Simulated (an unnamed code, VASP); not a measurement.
## Se (Selenium): VASP beside the unnamed code

Aim: how closely do two programs agree when they are given the same cell, functional and k mesh? The cell is taken from a series of runs on this material, whose earlier steps may have relaxed, scaled, displaced or heated it; both programs get it as it stands.

Main program and level: unnamed code; plane waves, with VASP 6.6.1 beside it; zone-centre phonons at LDA.

**1. The structure**

Symmetry: P3_121, No. 152, trigonal system. The conventional cell has a = 3.942 Å, b = 3.942 Å, c = 5.118 Å, α = 90.00°, β = 90.00°, γ = 120.00°. Nearest to Se lie 2 Se at 2.44 Å.

Coordinates:

```cif
data_structure
_symmetry_space_group_name_H-M 'P 1'
_symmetry_Int_Tables_number 1
_cell_length_a 3.9418
_cell_length_b 3.9418
_cell_length_c 5.1178
_cell_angle_alpha 90.000
_cell_angle_beta 90.000
_cell_angle_gamma 120.000
_cell_volume 68.87
loop_
_atom_site_label
_atom_site_type_symbol
_atom_site_fract_x
_atom_site_fract_y
_atom_site_fract_z
_atom_site_occupancy
Se1 Se 0.25654 0.00000 0.33333 1
Se2 Se 0.00000 0.25654 0.66667 1
Se3 Se 0.74346 0.74346 0.00000 1
```

**2. VASP: zone-centre phonons, LDA**

Second derivatives magnify differences that forces hide, and they need a tight electronic threshold.

Lines of VASP's logs that name or quote its potential files are left out.

INCAR

```
SYSTEM = Se
PREC = Accurate
ENCUT = 500
EDIFF = 1E-08
NELM = 120
ISMEAR = 0
SIGMA = 0.01
LREAL = .FALSE.
ALGO = Normal
GGA = CA
NBANDS = 15
LORBIT = 11
LWAVE = .FALSE.
LCHARG = .FALSE.
ISIF = 2
IBRION = 8
LEPSILON = .TRUE.
LASPH = .TRUE.
GGA_COMPAT = .FALSE.
EFERMI = MIDGAP
KPAR = 2
```

POSCAR

```
Se
1.0
    3.9418075034      0.0000000000      0.0000000000
   -1.9709037517      3.4137054348      0.0000000000
    0.0000000000      0.0000000000      5.1177708140
Se
3
Direct
    0.2565387338      0.0000000000      0.3333333333
    0.0000000000      0.2565387338      0.6666666667
    0.7434612662      0.7434612662      0.0000000000
```

KPOINTS

```
Automatic mesh
0
Gamma
6 6 6
0 0 0
```

The projector-augmented-wave data sets are Se (LDA family, release 64).

On the command line:

```sh
> mpirun -np 2 vasp_std
```

The program printed:

```text
[banner, memory and clock lines left out]
running    2 mpi-ranks, on    1 nodes
 distrk:  each k-point on    1 cores,    2 groups
 distr:  one band on    1 cores,    1 groups

 POSCAR found type information on POSCAR Se
 POSCAR found :  1 types and       3 ions
 LDA part: xc-table for (Slater(with rela. corr.)+CA(PZ))
 , standard interpolation
 POSCAR, INCAR and KPOINTS ok, starting setup
 FFT: planning ... GRIDC
 FFT: planning ... GRID_SOFT
 FFT: planning ... GRID
 WAVECAR not read
 entering main loop
       N       E                     dE             d eps       ncg     rms          rms(c)
DAV:   1     0.760431177478E+02    0.76043E+02   -0.72763E+03  1020   0.985E+02
DAV:   2    -0.784908190180E+01   -0.83892E+02   -0.79718E+02  1378   0.161E+02
DAV:   3    -0.125310972908E+02   -0.46820E+01   -0.46643E+01  1237   0.433E+01
DAV:   4    -0.125613853146E+02   -0.30288E-01   -0.30283E-01  1314   0.412E+00
DAV:   5    -0.125615767532E+02   -0.19144E-03   -0.19143E-03  1258   0.315E-01    0.766E+00
DAV:   6    -0.124990027214E+02    0.62574E-01   -0.30189E-02  1265   0.112E+00    0.468E+00
DAV:   7    -0.124762536630E+02    0.22749E-01   -0.58216E-02  1139   0.149E+00    0.184E-01
DAV:   8    -0.124753798492E+02    0.87381E-03   -0.84545E-03  1167   0.587E-01    0.112E-01
DAV:   9    -0.124754051907E+02   -0.25341E-04   -0.23565E-04  1447   0.107E-01    0.303E-02
DAV:  10    -0.124753981707E+02    0.70199E-05   -0.28408E-05  1251   0.357E-02    0.639E-03
DAV:  11    -0.124753986545E+02   -0.48378E-06   -0.57089E-06  1293   0.139E-02    0.358E-03
DAV:  12    -0.124753984046E+02    0.24984E-06   -0.75388E-07  1216   0.547E-03    0.117E-03
DAV:  13    -0.124753983856E+02    0.19049E-07   -0.12981E-07  1349   0.206E-03    0.346E-04
DAV:  14    -0.124753983846E+02    0.10290E-08   -0.20920E-08   902   0.923E-04
   1 F= -.12475398E+02 E0= -.12475398E+02  d E =-.641263E-84
 Linear response reoptimize wavefunctions to high precision
DAV:   1    -0.124753983845E+02    0.65484E-10   -0.37184E-09  1218   0.383E-04
DAV:   2    -0.124753983845E+02   -0.59117E-11   -0.63215E-11   692   0.527E-05
 Linear response G [H, r] |phi>, progress :
  Direction:   1
       N       E                     dE             d eps       ncg     rms
RMM:   1    -0.871669044249E+02   -0.87167E+02    0.91264E+01  2631   0.744E+01
RMM:   2    -0.765937172397E+02    0.10573E+02   -0.11959E+01  1705   0.210E+01
RMM:   3    -0.767279836130E+02   -0.13427E+00   -0.16833E-01  1765   0.215E+00
RMM:   4    -0.767303601243E+02   -0.23765E-02   -0.33632E-03  1821   0.331E-01
RMM:   5    -0.767304725969E+02   -0.11247E-03    0.10989E-04  1818   0.461E-02
RMM:   6    -0.767304922785E+02   -0.19682E-04    0.33794E-05  1846   0.846E-03
RMM:   7    -0.767304953946E+02   -0.31161E-05    0.46778E-06  1826   0.138E-03
RMM:   8    -0.767304952878E+02    0.10684E-06   -0.78900E-06  1577   0.287E-04
RMM:   9    -0.767304956958E+02   -0.40805E-06    0.23526E-07  1266   0.877E-05
RMM:  10    -0.767304971609E+02   -0.14651E-05   -0.56799E-06  1041   0.599E-05
RMM:  11    -0.767304968148E+02    0.34603E-06    0.32868E-06   925   0.574E-05
RMM:  12    -0.767304968075E+02    0.73460E-08    0.31510E-06   772   0.572E-05
RMM:  13    -0.767304968131E+02   -0.56037E-08    0.31951E-06   657   0.572E-05
 Linear response G [H, r] |phi>, progress :
  Direction:   2
       N       E                     dE             d eps       ncg     rms
RMM:   1    -0.834351544686E+02   -0.83435E+02    0.12374E+02  2597   0.742E+01
RMM:   2    -0.744600049309E+02    0.89751E+01   -0.11859E+01  1708   0.210E+01
RMM:   3    -0.746042135803E+02   -0.14421E+00   -0.16614E-01  1766   0.217E+00
RMM:   4    -0.746066160801E+02   -0.24025E-02   -0.44176E-03  1816   0.329E-01
RMM:   5    -0.746066498870E+02   -0.33807E-04   -0.28749E-04  1818   0.468E-02
RMM:   6    -0.746066388691E+02    0.11018E-04   -0.52391E-05  1838   0.844E-03
RMM:   7    -0.746066355031E+02    0.33660E-05   -0.13554E-05  1814   0.139E-03
RMM:   8    -0.746066344114E+02    0.10917E-05   -0.20077E-06  1587   0.284E-04
RMM:   9    -0.746066343692E+02    0.42148E-07   -0.53318E-06  1264   0.840E-05
RMM:  10    -0.746066342083E+02    0.16097E-06   -0.11860E-05  1036   0.560E-05
RMM:  11    -0.746066341907E+02    0.17600E-07   -0.89412E-06   898   0.536E-05
RMM:  12    -0.746066341903E+02    0.36826E-09   -0.74112E-06   754   0.536E-05
RMM:  13    -0.746066341920E+02   -0.16914E-08   -0.89152E-06   649   0.535E-05
 Linear response G [H, r] |phi>, progress :
  Direction:   3
       N       E                     dE             d eps       ncg     rms
RMM:   1    -0.982621868695E+02   -0.98262E+02   -0.89680E+01  2602   0.715E+01
RMM:   2    -0.743466041331E+02    0.23916E+02   -0.16585E+01  1693   0.219E+01
RMM:   3    -0.741860935189E+02    0.16051E+00   -0.29769E-01  1723   0.239E+00
RMM:   4    -0.741809505240E+02    0.51430E-02   -0.82043E-03  1803   0.363E-01
RMM:   5    -0.741807849635E+02    0.16556E-03   -0.14683E-03  1796   0.507E-02
[...]
RMM:   9    -0.242391510733E+02   -0.72877E-06    0.13541E-05   975   0.351E-05
RMM:  10    -0.242391508760E+02    0.19732E-06    0.62052E-06   828   0.333E-05
RMM:  11    -0.242391508260E+02    0.49970E-07    0.37827E-06   683   0.328E-05
RMM:  12    -0.242391508547E+02   -0.28692E-07   -0.48270E-11   510   0.325E-05
[...]
RMM:   2    -0.241599260479E+02   -0.14681E+02    0.72005E-02  5582   0.124E+00    0.907E+00
RMM:   3    -0.234306650417E+02    0.72926E+00   -0.13104E+00  5484   0.473E+00    0.480E+00
RMM:   4    -0.234680689614E+02   -0.37404E-01   -0.66342E-02  5638   0.130E+00    0.256E+00
RMM:   5    -0.236295443875E+02   -0.16148E+00   -0.31448E-02  5676   0.999E-01    0.251E-01
RMM:   6    -0.236491297847E+02   -0.19585E-01   -0.19756E-03  5813   0.213E-01    0.565E-02
RMM:   7    -0.236477672746E+02    0.13625E-02   -0.13778E-04  5963   0.449E-02    0.262E-02
RMM:   8    -0.236489262154E+02   -0.11589E-02    0.30498E-06  5967   0.154E-02    0.379E-03
RMM:   9    -0.236489885440E+02   -0.62329E-04   -0.81549E-06  6075   0.344E-03    0.139E-03
RMM:  10    -0.236490579406E+02   -0.69397E-04   -0.26151E-05  6067   0.110E-03    0.264E-04
RMM:  11    -0.236490796635E+02   -0.21723E-04    0.49251E-06  6128   0.320E-04    0.157E-04
RMM:  12    -0.236490748425E+02    0.48210E-05    0.43542E-07  4780   0.803E-05    0.456E-05
RMM:  13    -0.236490761168E+02   -0.12743E-05    0.26222E-06  2563   0.443E-05    0.575E-06
 change of polarisation eV/A/(eV/A) component  2 :    -0.001    46.492    -0.001
 dielectric tensor                  component  2 :    -0.003   123.163    -0.002
 Linear response to external field, progress :
  Direction:   3
       N       E                     dE             d eps       ncg     rms          rms(c)
RMM:   1    -0.702530372903E+01   -0.70253E+01   -0.54818E+01  2870   0.619E+00
RMM:   2    -0.762738402060E+01   -0.60208E+00   -0.12026E-01  2203   0.128E+00    0.404E+00
RMM:   3    -0.737843357835E+01    0.24895E+00   -0.18396E-01  2200   0.223E+00    0.204E+00
RMM:   4    -0.748748605934E+01   -0.10905E+00   -0.13156E-01  2181   0.197E+00    0.295E-01
RMM:   5    -0.752117755498E+01   -0.33691E-01   -0.44299E-03  2244   0.398E-01    0.575E-02
RMM:   6    -0.752406002235E+01   -0.28825E-02   -0.12370E-04  2316   0.414E-02    0.398E-02
RMM:   7    -0.752561117042E+01   -0.15511E-02   -0.45208E-05  2268   0.229E-02    0.328E-03
RMM:   8    -0.752590319482E+01   -0.29202E-03   -0.10622E-05  2348   0.281E-03    0.184E-03
RMM:   9    -0.752593469805E+01   -0.31503E-04    0.19057E-06  2382   0.864E-04    0.124E-04
RMM:  10    -0.752593740527E+01   -0.27072E-05    0.23196E-06  2112   0.142E-04    0.344E-05
RMM:  11    -0.752593588753E+01    0.15177E-05   -0.31163E-07  1202   0.417E-05    0.393E-06
 change of polarisation eV/A/(eV/A) component  3 :     2.139    -1.984    14.450
 dielectric tensor                  component  3 :     5.620    -5.213    38.970
 Linear response DOF=           3
 Linear response progress:
  Degree of freedom:   1/  3
       N       E                     dE             d eps       ncg     rms          rms(c)
RMM:   1    -0.802638121064E-01   -0.80264E-01    0.35674E-02  4580   0.155E+00
RMM:   2    -0.774168097991E-01    0.28470E-02   -0.27337E-03  3219   0.313E-01    0.978E-02
RMM:   3    -0.773150792412E-01    0.10173E-03   -0.58802E-05  3469   0.414E-02    0.568E-02
RMM:   4    -0.772489455352E-01    0.66134E-04   -0.38879E-05  3531   0.316E-02    0.894E-03
RMM:   5    -0.772534059992E-01   -0.44605E-05    0.14344E-07  3568   0.430E-03    0.236E-03
RMM:   6    -0.772546921119E-01   -0.12861E-05    0.27677E-07  3591   0.175E-03    0.465E-04
RMM:   7    -0.772535199815E-01    0.11721E-05    0.42972E-08  3639   0.309E-04    0.182E-04
RMM:   8    -0.772528296480E-01    0.69033E-06    0.45590E-10  3632   0.120E-04    0.420E-05
RMM:   9    -0.772528650230E-01   -0.35375E-07   -0.25123E-08  3707   0.289E-05    0.107E-05
RMM:  10    -0.772528916908E-01   -0.26668E-07   -0.54641E-09  3747   0.782E-06    0.279E-06
RMM:  11    -0.772528947088E-01   -0.30180E-08    0.33949E-09  3120   0.340E-06    0.392E-07
 first order change of Fermi-energy   0.37126E+00
 force on displaced ion       1 direction 1 :  -4.882   0.000   0.000
 Born effective charge ion    1 direction 1 :   2.274   0.000   0.000
 Linear response progress:
  Degree of freedom:   2/  3
       N       E                     dE             d eps       ncg     rms          rms(c)
RMM:   1    -0.821947938860E-01   -0.82195E-01    0.32215E-02  7625   0.153E+00
RMM:   2    -0.799826860043E-01    0.22121E-02   -0.28733E-03  5334   0.304E-01    0.819E-02
RMM:   3    -0.797441335168E-01    0.23855E-03   -0.11556E-04  5737   0.509E-02    0.451E-02
RMM:   4    -0.796255144651E-01    0.11862E-03   -0.76576E-05  5860   0.404E-02    0.719E-03
RMM:   5    -0.796537117384E-01   -0.28197E-04   -0.32738E-06  5839   0.676E-03    0.172E-03
RMM:   6    -0.796616430565E-01   -0.79313E-05    0.90365E-08  5827   0.156E-03    0.494E-04
RMM:   7    -0.796606416536E-01    0.10014E-05    0.18124E-07  6033   0.414E-04    0.987E-05
RMM:   8    -0.796606852531E-01   -0.43600E-07    0.64996E-08  6108   0.686E-05    0.424E-05
RMM:   9    -0.796605834662E-01    0.10179E-06    0.17135E-08  6094   0.239E-05    0.125E-05
RMM:  10    -0.796605556444E-01    0.27822E-07   -0.57491E-09  6186   0.905E-06    0.240E-06
RMM:  11    -0.796605637139E-01   -0.80695E-08   -0.24088E-09  5339   0.366E-06    0.611E-07
 first order change of Fermi-energy  -0.61197E-01
 force on displaced ion       1 direction 2 :  -0.004  -3.635  -0.607
 Born effective charge ion    1 direction 2 :   0.003  -2.565   2.069
 Linear response progress:
  Degree of freedom:   3/  3
       N       E                     dE             d eps       ncg     rms          rms(c)
RMM:   1    -0.942558590214E-01   -0.94256E-01    0.42645E-02  7930   0.159E+00
RMM:   2    -0.893932985612E-01    0.48626E-02   -0.39810E-03  5321   0.371E-01    0.160E-01
RMM:   3    -0.891369408684E-01    0.25636E-03   -0.39216E-04  5703   0.859E-02    0.882E-02
RMM:   4    -0.891127878731E-01    0.24153E-04    0.10556E-06  5768   0.245E-02    0.489E-02
RMM:   5    -0.891204328580E-01   -0.76450E-05    0.66437E-06  5812   0.204E-02    0.428E-03
RMM:   6    -0.891192224534E-01    0.12104E-05   -0.40098E-06  5881   0.360E-03    0.828E-04
RMM:   7    -0.891191708818E-01    0.51572E-07   -0.79256E-07  6004   0.714E-04    0.283E-04
RMM:   8    -0.891199598263E-01   -0.78894E-06    0.26597E-07  6021   0.255E-04    0.511E-05
RMM:   9    -0.891199529999E-01    0.68264E-08    0.61300E-08  6159   0.466E-05    0.228E-05
 first order change of Fermi-energy   0.42546E+00
 force on displaced ion       1 direction 3 :  -0.006  -0.605  -7.469
 Born effective charge ion    1 direction 3 :   0.003   1.519  -0.012
 Born effective charges drift removed
 Linear response finished
```

**Going back: too coarse a k mesh for the dielectric tensor**

The dielectric tensor of VASP's phonon run in step 2 comes from a 6×6×6 mesh. It converges far more slowly with the k mesh than the energy does, because the transitions with the least energy weigh most and often lie in a small part of the zone. VASP doesn't warn of that, so only denser meshes can show it.

The rerun has a denser mesh (without the modes, to save time). Changes to INCAR:

```diff
-IBRION = 8
-KPAR = 2
```

KPOINTS:

```
Automatic mesh
0
Gamma
36 36 36
0 0 0
```

VASP rounds the bands to 16 for these ranks. The runs of the test:

| run | k mesh | ε∞ xx | ε∞ zz | Born charge xx of the first Se (e) |
| --- | --- | --- | --- | --- |
| first run | 6×6×6 | 123.163 | 38.970 | 2.139 |
| the same again | 6×6×6 | 123.173 | 38.970 | 2.139 |
| test | 9×9×9 | 31.026 | 39.279 | 1.993 |
| test | 12×12×12 | 37.689 | 40.198 | 2.018 |
| test | 18×18×18 | 29.819 | 40.466 | 2.010 |
| test | 24×24×24 | 28.117 | 40.623 | 2.010 |
| rerun | 36×36×36 | 27.313 | 40.726 | 2.011 |

The series hasn't fully settled: in its last step ε∞ xx goes from 28.117 to 27.313 (-2.9 %), so the rerun's values aren't final. The first run was on 2 MPI ranks of Intel Xeon Platinum 8488C (Sapphire Rapids), shared host. The new runs used another build of VASP 6.6.1, and the rerun was on 4 MPI ranks of AMD EPYC (Zen 4) in a virtual machine, shared host.

ε∞ xx goes from 123.163 to 27.313 (-77.8 %), ε∞ zz goes from 38.970 to 40.726 (+4.5 %) and the Born charge xx of the first Se goes from 2.139 to 2.011 e (-6.0 %). These values supersede the first ones. Other numbers and conclusions that rest on the first run may be off too.

(Part 1 of 2 ends here.)

[Lines on the potential files, build, host, timing and source positions are cut from VASP's logs without a mark.]

[Logs are printed without paths, hosts, clocks, repeated set-up lines and the standing remarks that a program may print on its own settings, such as how far it seeks lower states.]

[Hosts, paths, dates, database ids (printed as entryN), source tags and the programs' standing remarks are cut or masked in the printed files.]
